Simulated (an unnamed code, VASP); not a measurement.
## Cross-check of MoS2 between VASP and the unnamed code

Aim: how closely do two programs agree when they are given the same cell, functional and k mesh? The cell is taken from a series of runs on this material, whose earlier steps may have relaxed, scaled, displaced or heated it; both programs get it as it stands.

Main program and level: unnamed code; plane waves, with VASP 6.6.1 beside it; PBEsol.

### Step 1. The starting structure

The cell holds 3 atoms: 1 Mo and 2 S. Cell: a = 3.112 Å, b = 3.065 Å, c = 29.504 Å, α = 90.0°, β = 90.0°, γ = 120.5°. Vacuum lies along c.

### Step 2. The unnamed code: zone-centre phonons, PBEsol, pair 1

The unnamed code runs on its PAW soft_1 files.

Second derivatives magnify differences that forces hide, and they need a tight electronic threshold.

Input file input.yaml:

```yaml
crystal:
  lattice:
    - [3.112039593, 0.0, 0.0]
    - [-1.5560197965, 2.6412032382, 0.0]
    - [0.0, 0.0, 29.504]
  atoms:
    - { symbol: Mo, position: [0.0, 0.0, 0.3389370933] }
    - { symbol: S, position: [0.3356763018, 0.6713526035, 0.3939246896] }
    - { symbol: S, position: [0.6643236982, 0.3286473965, 0.283949497] }
  periodic: [true, true, false]
kpoints:
  mp_grid: { grid: [15, 15, 1] }
hamiltonian:
  xc: pbesol
  pseudopotentials: { kind: paw, paw: { folder: soft_1 }, xc_functional: pbe }
scf:
  occupations: { method: methfessel_paxton, width: 0.2 }
output:
  eigenvalues: true
phonons:
  method: dfpt
```

Command:

```bash
> dft run input.yaml --threads 4 --pin off --max-ram 16384MiB --backend cpu --events-out ev --progress --plain --runs-dir out
```

Numbers of over 12 decimals in the logs are rounded to 6 here.

The program printed:

```text
Warning: crystal.symmetry: narrowed to the stabiliser of the run's FFT grids — unitary ops 4 → 2. A phonons.method: dfpt run fills in the rows of the dynamical matrix that it does not solve by its symmetry operations, which is exact only for operations that map its FFT grids onto themselves: filled in by any other, the frequencies could depend on the order in which like atoms are typed, or, by more than the grids' own error, on where the crystal sits among the grids' points. Excluded: 2 operations. The run can therefore solve more perturbations, solve them on more k-points, or both, and cost more. [rest of the remark cut]
Engine: dft, aarch64-unknown-linux-gnu
Pseudopotentials: kind: paw
Pseudopotential: Mo, paw, valence charge 14, recommended cutoff 420 eV (normal), soft_1/Mo.paw
Pseudopotential: S, paw, valence charge 6, recommended cutoff 420 eV (normal), soft_1/S.paw
Functional definition: PBEsol
  exchange = pbesol_x
  correlation = pbesol_c
Crystal: 3 atoms, lattice volume = 242.509 Å³
Basis set: ecut = 420 eV, 4719 PW (Γ), exchange–correlation on 48×48×400 points (8 copies of the dense FFT grid, shifted against one another)
Bands: 17, of which v1, the nominal top of the filled ones, is band 13 counted from 1 (12 counted from 0)
Symmetry: 4 space group operations
k-points: 64 of 225 (irreducible under 2 space group operations, time reversal used)
Non-local potential: Mo, projectors of the file, l = 0: 3, l = 1: 2, l = 2: 2, l = 3: 1
Non-local potential: S, projectors of the file, l = 0: 2, l = 1: 2, l = 2: 1
PAW form: soft (Blöchl's): semilocal exchange-correlation on the pseudo side does not see the compensation charge
PAW frozen core: Mo, regenerated for the run's functional, and the local potential with it (the file was generated under x = pbe(κ = 0.804, μ = 0.219515), c = pbe(β = 0.066725))
PAW frozen core: S, regenerated for the run's functional, and the local potential with it (the file was generated under x = pbe(κ = 0.804, μ = 0.219515), c = pbe(β = 0.066725))
PAW one-centre angular grid: Mo, 590 points (default); XC on 64 Gauss nodes
PAW one-centre angular grid: S, 110 points (default); XC on 64 Gauss nodes
Initial density: superposition of atomic densities (neutral atoms: chi_scale 0, normalization atom)
Initial wavefunctions: pseudopotential atomic-orbital guess
Functional: x = pbesol(κ = 0.804, μ = 0.123457), c = pbesol(β = 0.046)
SCF iter   1: F=—  HF=-6670.734872 eV  |F-HF|=—  |Δ(HF+E_count)|=         —  Δρ=4.07e-2  dr2=6.34e0  ethr=3.10e-3  ⟨swp⟩=16.2  Hψ=12062  notcnv=0
preconditioner: auto → LDOS  [metal: Δε(μ)=0.053 eV  Ē_g=8.869 eV  σ=0.200 eV  W_gap=0.22  n_scr=16 (ndim 8)  ℏωp=10.1 eV  f_vac=0.751  D(μ)=1.44/eV (n_scr^D=8)  β→1.0]
SCF iter   2: F=—  HF=-6669.853955 eV  |F-HF|=—  |Δ(HF+E_count)|=   8.81e-1  S|Δr|=    0.00e0  Δρ=2.78e-2  dr2=2.11e0  ethr=3.10e-3  ⟨swp⟩=4.7  Hψ=4024  notcnv=0
SCF iter   3: F=—  HF=-6669.324858 eV  |F-HF|=—  |Δ(HF+E_count)|=   5.29e-1  S|Δr|=    0.00e0  Δρ=4.99e-3  dr2=8.49e-2  ethr=3.10e-3  ⟨swp⟩=3.4  Hψ=3155  notcnv=0
SCF iter   4: F=—  HF=-6669.307960 eV  |F-HF|=—  |Δ(HF+E_count)|=   1.69e-2  S|Δr|=    0.00e0  Δρ=6.41e-4  dr2=1.14e-3  ethr=3.26e-4  ⟨swp⟩=3.6  Hψ=2765  notcnv=0
SCF iter   5: F=—  HF=-6669.308261 eV  |F-HF|=—  |Δ(HF+E_count)|=   3.01e-4  S|Δr|=    0.00e0  Δρ=2.43e-4  dr2=3.32e-4  ethr=4.38e-6  ⟨swp⟩=3.5  Hψ=2634  notcnv=0
SCF iter   6: F=—  HF=-6669.308249 eV  |F-HF|=—  |Δ(HF+E_count)|=   1.18e-5  S|Δr|=    0.00e0  Δρ=5.39e-5  dr2=3.90e-6  ethr=1.28e-6  ⟨swp⟩=3.3  Hψ=1977  notcnv=0
SCF iter   7: F=—  HF=-6669.308259 eV  |F-HF|=—  |Δ(HF+E_count)|=   1.01e-5  S|Δr|=    0.00e0  Δρ=1.48e-5  dr2=4.80e-7  ethr=1.50e-8  ⟨swp⟩=3.9  Hψ=2872  notcnv=0
SCF iter   8: F=—  HF=-6669.308178 eV  |F-HF|=—  |Δ(HF+E_count)|=   8.05e-5  S|Δr|=    0.00e0  Δρ=3.21e-6  dr2=2.04e-8  ethr=1.85e-9  ⟨swp⟩=3.6  Hψ=2516  notcnv=0
SCF iter   9: F=—  HF=-6669.308178 eV  |F-HF|=—  |Δ(HF+E_count)|=   4.21e-8  S|Δr|=    0.00e0  Δρ=7.22e-7  dr2=1.41e-9  ethr=7.86e-11  ⟨swp⟩=4.0  Hψ=2570  notcnv=0
SCF iter  10: F=—  HF=-6669.308178 eV  |F-HF|=—  |Δ(HF+E_count)|=   3.58e-9  S|Δr|=    0.00e0  Δρ=1.08e-7  dr2=2.53e-11  ethr=5.42e-12  ⟨swp⟩=3.2  Hψ=2411  notcnv=0
SCF iter  11: F=-6669.308178 eV  HF=-6669.308178 eV  |F-HF|=1.63e-10  |Δ(HF+E_count)|=   1.05e-9  S|Δr|=    0.00e0  Δρ=3.35e-8  dr2=3.86e-12  ethr=1.00e-12  ⟨swp⟩=16.1  Hψ=10502  notcnv=0
SCF 1 converged in 11 iterations: F = -6669.308178 eV  dr2 = 3.86e-12
  greatest PAW one-centre occupation: 0.999 electrons in one spin orbital (limit 2), on the Mo atom at site 0 (counted from 0), in its partial waves of l = 0
DFPT response loops at Γ: preconditioner auto → none (partly filled bands, converged f_vac=0.758); β = 0.50; Broyden in place of MSR1
SCF converged after 11 iterations
Stability not checked: this state was not tested for a lower state beside it, because cold or Methfessel-Paxton smearing, or corrected tetrahedra, fill the levels in a way that the test cannot read (fill_not_monotonic; see scf.lower_state_search)
Free energy (F): -6669.308178 eV
Harris-Foulkes:  -6669.308178 eV  (|F-HF|=1.63e-10)
Internal energy: -6669.309211 eV  (E = F + TS)
E sigma→0 (E₀):  -6669.308436 eV
Entropy (-TS):   0.001032 eV (0.344 meV/atom)
Fermi energy:    -5.086284 eV
--- Per-component energies (eV) ---
  E_band       = -577.079611
  E_kinetic    = 635.009023
  E_local      = -45738.214795  (includes V_loc(G=0)·N_el)
  E_nonlocal   = 219.468494
  E_hartree    = 22435.824228
  E_xc         = -351.704015
  E_vxc        = -384.998527  (∫ρ·V_xc dr)
  E_paw        = -4338.737574  (= ΣΔE_a)
  E_vpaw       = -179.992530  (= ΣTr[D̂ρ^β])
  E_aug_tail   = 0.000042  (compensation charges beyond the density's cutoff)
  E_ewald      = 20468.712188
  E_core_change = 0.333199  (= ΣΔE_core)
  E_smearing   = 0.001032  (= −TS)
  E_closure    = -0.000000  (closes the sum)
  Σ components = -6669.308178   (vs F -6669.308178, Δ=0.00e0)
--- Band table (eV; the first three rows and the last of 64) ---
  k-point 0: bands = [... 9 lower, -8.3825, -6.4711, -6.0142, -5.7970, -5.0119, -4.8467, -1.7692, -1.6945]
  k-point 1: bands = [... 9 lower, -7.9575, -6.5375, -6.2739, -6.0892, -4.8349, -4.7837, -1.9651, -1.8135]
  k-point 2: bands = [... 9 lower, -7.7391, -7.1320, -6.6877, -6.2977, -4.8120, -4.4545, -2.4588, -1.8837]
  k-point 63: bands = [... 9 lower, -9.3350, -9.0745, -8.0456, -5.4472, -4.8954, -3.1699, -2.8983, -0.9803]
--- Phonons (Γ-DFPT): 9 representative perturbations + reference, on 64 of 225 k-points (Σ response iterations 42) ---
  ASR residual: 7.309e-5 → 0.000e0 eV/Å²; symmetrization residual: 6.127e-6 eV/Å²
  The last average, over the group as it would stand without the narrowing to the FFT grids, took up to 2.800e-6 eV/Å² of the zone centre's force constants
  ASR residual per site (eV/Å²): 7.31e-5 1.58e-5 1.97e-5
  Γ frequencies (cm⁻¹): 0.00 0.00 0.00 246.97 261.21 264.11 266.45 375.50 400.96
  non-analytic LO–TO correction: not included (Born effective charges unavailable; polar crystals: no LO–TO splitting at Γ)
```

It took 66 s on 4 threads of Arm Neoverse V2, shared host; peak memory 1.2 GiB.

In the SCF lines HF is the Harris–Foulkes energy and dr2 the Hartree energy of the density residual, in eV; the loop may stop once dr2 is under the threshold and the program's other checks hold. Hψ counts applications of the Hamiltonian.

(Continued in part 2 of 3.)

[Lines on the potential files, build, host, timing and source positions are cut from VASP's logs without a mark.]

[Logs are printed without paths, hosts, clocks, repeated set-up lines and the standing remarks that a program may print on its own settings, such as how far it seeks lower states.]

[Hosts, paths, dates, database ids (printed as entryN), source tags and the programs' standing remarks are cut or masked in the printed files.]

[VASP runs that did not converge can be left out without a line of their own.]
